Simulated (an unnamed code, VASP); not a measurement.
# Zr2NO2: VASP beside the unnamed code, part 2 of 2

Aim: how closely do two programs agree when they are given the same cell, functional and k mesh? Of the first pair: The structure shown is the start of the unnamed-code relaxation below; VASP solves that cell, so the two are compared at the walk's first step.

VASP 6.6.1 and the unnamed code.

So far: The structure; the unnamed code: relaxation, PBEsol.

### Step 3. VASP: single point, PBEsol, start cell, pair 1

Level of this step: PBEsol; plane waves and PAW (N, Zr_sv, O) (VASP).

The same cell, functional, mesh and smearing now go to VASP, with its own data sets.

Lines of VASP's logs that name or quote its potential files are left out.

INCAR

```
SYSTEM = Zr2NO2
PREC = Accurate
ENCUT = 520
EDIFF = 1E-06
NELM = 120
ISMEAR = 0
SIGMA = 0.1
LREAL = .FALSE.
ALGO = Normal
GGA = PS
NBANDS = 26
LASPH = .TRUE.
LORBIT = 11
LWAVE = .FALSE.
LCHARG = .FALSE.
ISIF = 2
LDIPOL = .TRUE.
IDIPOL = 3
DIPOL = 0.5 0.5 0.307
LVHAR = .TRUE.
GGA_COMPAT = .FALSE.
NELMDL = -8
KPAR = 2
```

POSCAR

```
Zr2NO2
1.0
    3.2268900000      0.0000000000      0.0000000000
   -1.6134450000      2.7945680000      0.0000000000
    0.0000000000      0.0000000000     32.6000000000
N Zr O
1 2 2
Direct
    0.0000000000      0.0000000000      0.3067484663
    0.3333334526      0.6666669052      0.3479116871
    0.6666667263      0.3333334526      0.2655852454
    0.6666667263      0.3333334526      0.3778080368
    0.3333334526      0.6666669052      0.2356888957
```

KPOINTS

```
Automatic mesh
0
Gamma
12 12 1
0 0 0
```

Potentials, in the order of the species: N, Zr_sv and O (PBE family, release 64).

On the command line:

```sh
mpirun -np 2 vasp_std
```

Numbers of over 12 decimals in the logs are rounded to 6 here.

Log:

```text
[banner, memory and clock lines left out]
running    2 mpi-ranks, on    1 nodes
 distrk:  each k-point on    1 cores,    2 groups
 distr:  one band on    1 cores,    1 groups

 POSCAR found type information on POSCAR N ZrO
 POSCAR found :  3 types and       5 ions
|                                                                             |
|               ----> ADVICE to this user running VASP <----                  |
|                                                                             |
|     You enforced a specific xc type in the INCAR file but a different       |
|     [... a line on the potential file left out ...]
|     I HOPE YOU KNOW WHAT YOU ARE DOING!                                     |
|                                                                             |

 LDA part: xc-table for (Slater+PW92), standard interpolation
 POSCAR, INCAR and KPOINTS ok, starting setup
 FFT: planning ... GRIDC
 FFT: planning ... GRID_SOFT
 FFT: planning ... GRID
 WAVECAR not read
 entering main loop
       N       E                     dE             d eps       ncg     rms          rms(c)
DAV:   1     0.434969424440E+03    0.43497E+03   -0.19621E+04  1220   0.126E+03
DAV:   2    -0.406897286226E+01   -0.43904E+03   -0.43171E+03  1348   0.354E+02
DAV:   3    -0.557703753428E+02   -0.51701E+02   -0.51411E+02  1406   0.117E+02
DAV:   4    -0.587415329482E+02   -0.29712E+01   -0.29654E+01  1620   0.267E+01
DAV:   5    -0.588647765426E+02   -0.12324E+00   -0.12323E+00  1496   0.373E+00
DAV:   6    -0.588664692659E+02   -0.16927E-02   -0.16926E-02  1466   0.565E-01
DAV:   7    -0.588665291697E+02   -0.59904E-04   -0.59903E-04  1488   0.815E-02
DAV:   8    -0.588665303749E+02   -0.12052E-05   -0.12052E-05  1480   0.138E-02    0.351E+01
DAV:   9    -0.506927813728E+02    0.81737E+01   -0.55410E+01  1186   0.429E+01    0.158E+01
DAV:  10    -0.504717022767E+02    0.22108E+00   -0.56084E+00  1214   0.137E+01    0.831E+00
DAV:  11    -0.503854348205E+02    0.86267E-01   -0.70197E-01  1356   0.553E+00    0.101E+00
DAV:  12    -0.503783561526E+02    0.70787E-02   -0.86242E-02  1492   0.199E+00    0.609E-01
DAV:  13    -0.503747564415E+02    0.35997E-02   -0.13941E-02  1188   0.967E-01    0.349E-01
DAV:  14    -0.503740328688E+02    0.72357E-03   -0.22609E-03  1238   0.340E-01    0.104E-01
[...]
DAV:  19    -0.503754135207E+02   -0.16945E-03   -0.19155E-05  1122   0.232E-02    0.617E-03
DAV:  20    -0.503755293569E+02   -0.11584E-03   -0.56327E-06  1002   0.121E-02    0.505E-03
DAV:  21    -0.503755858947E+02   -0.56538E-04   -0.12135E-06   874   0.647E-03    0.113E-03
DAV:  22    -0.503756372822E+02   -0.51387E-04   -0.24182E-06   946   0.507E-03    0.126E-03
DAV:  23    -0.503756537044E+02   -0.16422E-04   -0.66377E-07   848   0.331E-03    0.436E-04
DAV:  24    -0.503756592987E+02   -0.55943E-05   -0.19575E-07   650   0.154E-03    0.389E-04
DAV:  25    -0.503756628991E+02   -0.36004E-05   -0.17590E-07   756   0.131E-03    0.247E-04
DAV:  26    -0.503756634886E+02   -0.58951E-06   -0.15503E-08   530   0.581E-04
   1 F= -.50375663E+02 E0= -.50368732E+02  d E =-.138626E-01
```

Parts of OUTCAR (step 3):

```text
ion  position               nearest neighbor table
   1  0.000  0.000  0.307-   3 2.30   2 2.30   2 2.30   3 2.30   3 2.30   2 2.30
   2  0.333  0.667  0.348-   4 2.10   4 2.10   4 2.10   1 2.30   1 2.30   1 2.30   3 3.27   3 3.27
                             3 3.27
   3  0.667  0.333  0.266-   5 2.10   5 2.10   5 2.10   1 2.30   1 2.30   1 2.30   2 3.27   2 3.27
                             2 3.27
   4  0.667  0.333  0.378-   2 2.10   2 2.10   2 2.10
   5  0.333  0.667  0.236-   3 2.10   3 2.10   3 2.10

  LATTYP: Found a hexagonal cell.
 ALAT       =     3.2268900000
 C/A-ratio  =    10.1026065345

 Subroutine GETGRP returns: Found 12 space group operations
 (whereof  6 operations were pure point group operations)

The static configuration has the point symmetry C_3v.
 The point group associated with its full space group is D_3d.

 Found     19 irreducible k-points:

   k-points           NKPTS =     19   k-points in BZ     NKDIM =     19   number of bands    NBANDS=     26

   dimension x,y,z NGX =    24 NGY =   24 NGZ =  250
   dimension x,y,z NGXF=    48 NGYF=   48 NGZF=  500

   ENCUT  =  520.0 eV  38.22 Ry    6.18 a.u.   6.00  6.00 60.61*2*pi/ulx,y,z

   NELECT =      41.0000    total number of electrons

 k-points in reciprocal lattice and weights: Automatic mesh
   0.00000000  0.00000000  0.00000000       0.007
   0.08333333  0.00000000  0.00000000       0.042
   0.16666667  0.00000000  0.00000000       0.042
   0.25000000  0.00000000  0.00000000       0.042
   0.33333333 -0.00000000  0.00000000       0.042
   0.41666667  0.00000000  0.00000000       0.042
   0.50000000  0.00000000  0.00000000       0.021
   0.08333333  0.08333333  0.00000000       0.042
   0.16666667  0.08333333  0.00000000       0.083
[...]
0.33333333  0.25000000  0.00000000       0.083
   0.33333333  0.33333333  0.00000000       0.014

 dipolmoment           0.000000      0.000000      0.000004 electrons x Angstroem

 average (electrostatic) potential at core
       1 -71.4275       2 -86.2417       3 -86.2417       4 -78.0852       5 -78.0852

 E-fermi :  -1.8684

 k-point     1 :       0.0000    0.0000    0.0000
  band No.  band energies     occupation
    ...
     16      -7.4381      2.00000
     17      -7.2844      2.00000
     18      -5.4122      2.00000
     19      -4.9394      2.00000
     20      -4.9394      2.00000
     21      -1.4098      0.00000
     22      -1.4098      0.00000
     23      -1.0642      0.00000
     24       0.2722      0.00000
     25       0.2722      0.00000
    ...

 k-point     2 :       0.0833    0.0000    0.0000
  band No.  band energies     occupation
    ...
     16      -7.3870      2.00000
     17      -7.1592      2.00000
     18      -5.3659      2.00000
     19      -5.2318      2.00000
     20      -5.0973      2.00000
     21      -1.4858      0.00000
     22      -1.1809      0.00000
     23      -1.0534      0.00000
     24       0.3133      0.00000
     25       0.4271      0.00000
    ...

 k-point     3 :       0.1667    0.0000    0.0000
  band No.  band energies     occupation
    ...
     17      -6.8911      2.00000
     18      -6.1543      2.00000
     19      -5.4155      2.00000
     20      -5.0954      2.00000
     21      -1.8730      1.05145
     22      -0.7237      0.00000
     23      -0.6796      0.00000
     24       0.5248      0.00000
     25       0.6436      0.00000
     26       1.0869      0.00000

  Total        0.2528151      0.2528150     -0.0435231      0.0000000      0.0000000      0.0000000
  in kB        1.3778348      1.3778341     -0.2371995      0.0000000      0.0000000      0.0000000
  external PRESSURE =       0.8394898 kB  Pullay stress =       0.0000000 kB

  energy-cutoff  :      520.00
  volume of cell :      293.98
      direct lattice vectors                 reciprocal lattice vectors
     3.226890000  0.000000000  0.000000000     0.309895906  0.178918531  0.000000000
    -1.613445000  2.794568000  0.000000000     0.000000000  0.357837061  0.000000000
     0.000000000  0.000000000 32.600000000     0.000000000  0.000000000  0.030674847

 POSITION                                       TOTAL-FORCE (eV/Angst)
 -----------------------------------------------------------------------------------
      0.00000      0.00000     10.00000         0.000000      0.000000     -0.000000
      0.00000      1.86305     11.34192        -0.000000      0.000000      0.054475
      1.61345      0.93152      8.65808         0.000000     -0.000000     -0.054475
      1.61345      0.93152     12.31654        -0.000000      0.000000     -0.023501
      0.00000      1.86305      7.68346         0.000000      0.000000      0.023501
 -----------------------------------------------------------------------------------
    total drift:                               -0.000000     -0.002677      0.000063

  FREE ENERGIE OF THE ION-ELECTRON SYSTEM (eV)
  ---------------------------------------------------
  free  energy   TOTEN  =       -50.3756634886 eV

  energy  without entropy=      -50.3618009077  energy(sigma->0) =      -50.36873220

 vacuum level on the upper side and lower side of the slab         2.966         2.966

 total charge
# of ion       s       p       d       tot
------------------------------------------
    1        1.240   2.468   0.000   3.707
    2        2.179   6.051   1.586   9.816
    3        2.179   6.051   1.586   9.816
    4        1.566   3.465   0.000   5.031
    5        1.566   3.465   0.000   5.031
--------------------------------------------------
tot          8.730  21.499   3.171  33.400

[... 3 further parts left out ...]
```

The run ends at a pressure of 0.08 GPa, with forces up to 0.054 eV/Å.

### Step 4. Comparison

Known differences besides the potentials themselves: the unnamed code cuts the interaction across the vacuum, VASP repeats the sheet with a dipole correction (LDIPOL); the cutoff is 420 eV in the unnamed code and 520 eV in VASP; the unnamed code makes its cores anew for this functional, VASP keeps those of its PBE data sets. Total energies have different zeros and are not compared.

Forces (eV/Å; atoms numbered as in POSCAR):

```tsv
atom	unnamed code x, y, z	VASP x, y, z
N1	0.000, 0.000, 0.000	0.000, 0.000, 0.000
Zr2	0.000, 0.000, 0.064	0.000, 0.000, 0.054
Zr3	0.000, 0.000, -0.064	0.000, 0.000, -0.054
O4	0.000, 0.000, -0.059	0.000, 0.000, -0.024
O5	0.000, 0.000, 0.059	0.000, 0.000, 0.024
```

The forces differ by 13 meV/Å r.m.s., which is 62.2 % of the r.m.s. force of 0.022 eV/Å (both taken over all components). Where the cell holds vacuum, a pressure given here is an average over it and none of the material.

### Step 5. The unnamed code: relaxation, PBEsol

This run makes the geometry at which the two programs are then compared.

The structure compared here is the end of the unnamed-code relaxation.

This is the run of step 2 again, met here at its other cell.

### Step 6. VASP: single point, PBEsol, relaxed cell, pair 2

The same cell, functional, mesh and smearing now go to VASP, with its own data sets.

INCAR is that of step 3.

POSCAR

```
Zr2NO2
1.0
    3.2297384044      0.0000000000      0.0000000000
   -1.6148692022      2.7970355058      0.0000000000
    0.0000000000      0.0000000000     32.6000000000
N Zr O
1 2 2
Direct
    0.0000000000      0.0000000000      0.3067484663
    0.3333333333      0.6666666667      0.3479117814
    0.6666666667      0.3333333333      0.2655851511
    0.6666666667      0.3333333333      0.3776268492
    0.3333333333      0.6666666667      0.2358700834
```

KPOINTS is that of step 3.

On the command line:

```sh
mpirun -np 2 vasp_std
```

Log:

```text
[banner, memory and clock lines left out]
running    2 mpi-ranks, on    1 nodes
[...]
[... a notice as in an earlier step ...]

 LDA part: xc-table for (Slater+PW92), standard interpolation
 POSCAR, INCAR and KPOINTS ok, starting setup
[...]
entering main loop
       N       E                     dE             d eps       ncg     rms          rms(c)
DAV:   1     0.436320210378E+03    0.43632E+03   -0.19569E+04  1204   0.126E+03
DAV:   2    -0.278354255839E+01   -0.43910E+03   -0.43387E+03  1284   0.351E+02
DAV:   3    -0.560102798439E+02   -0.53227E+02   -0.52915E+02  1452   0.118E+02
DAV:   4    -0.587616923476E+02   -0.27514E+01   -0.27466E+01  1586   0.260E+01
[...]
DAV:  24    -0.503761146703E+02   -0.44578E-05   -0.12154E-07   576   0.147E-03    0.374E-04
DAV:  25    -0.503761178603E+02   -0.31900E-05   -0.16692E-07   740   0.123E-03    0.177E-04
DAV:  26    -0.503761187064E+02   -0.84608E-06   -0.21493E-08   530   0.656E-04
   1 F= -.50376119E+02 E0= -.50369266E+02  d E =-.137051E-01
```

Hardware: 2 MPI ranks of AMD EPYC 9R45 (Zen 5), shared host.

Parts of OUTCAR (step 6):

```text
  Total        0.1977392      0.1977392      0.0579406      0.0000000      0.0000000      0.0000000
  in kB        1.0757722      1.0757722      0.3152178      0.0000000      0.0000000      0.0000000
  external PRESSURE =       0.8222541 kB  Pullay stress =       0.0000000 kB

 POSITION                                       TOTAL-FORCE (eV/Angst)
 -----------------------------------------------------------------------------------
      0.00000      0.00000     10.00000        -0.000000      0.000000      0.000000
     -0.00000      1.86469     11.34192         0.000000     -0.000000     -0.010428
      1.61487      0.93235      8.65808        -0.000000      0.000000      0.010428
      1.61487      0.93235     12.31064         0.000000      0.000000      0.036005
     -0.00000      1.86469      7.68936        -0.000000     -0.000000     -0.036005
 -----------------------------------------------------------------------------------
    total drift:                               -0.000000     -0.000000      0.000040

  FREE ENERGIE OF THE ION-ELECTRON SYSTEM (eV)
  ---------------------------------------------------
  free  energy   TOTEN  =       -50.3761187064 eV

  energy  without entropy=      -50.3624136438  energy(sigma->0) =      -50.36926618

[... 1 part as in an earlier step ...]

[... 2 further parts left out ...]
[key lines of the parts left out:]
E-fermi :  -1.8335
```

The run ends at a pressure of 0.08 GPa, with forces up to 0.036 eV/Å.

### Step 7. Differences

The largest component of a force difference here is 36 meV/Å. Where the cell holds vacuum, a pressure given here is an average over it and none of the material.

### Step 8. Summary of results

```json
{
  "r.m.s. force difference (single point, PBEsol, start cell, pair 1)": "13 meV/Å",
  "r.m.s. force difference (single point, PBEsol, relaxed cell, pair 2)": "13 meV/Å"
}
```

The r.m.s. force difference is 13 meV/Å (single point, PBEsol, relaxed cell, pair 2), beyond the 12 meV/Å picked in this series as the mark of a large difference. What causes the difference of the single point, PBEsol, start cell, pair 1 pair stays open here. What causes the difference of the single point, PBEsol, relaxed cell, pair 2 pair stays open here. Such differences can come from data sets, numerical settings and the points named under the comparisons, not from the functional's error against experiment.

[Lines on the potential files, build, host, timing and source positions are cut from VASP's logs without a mark.]

[Logs are printed without paths, hosts, clocks, repeated set-up lines and the standing remarks that a program may print on its own settings, such as how far it seeks lower states.]

[Hosts, paths, dates, database ids (printed as entryN), source tags and the programs' standing remarks are cut or masked in the printed files.]
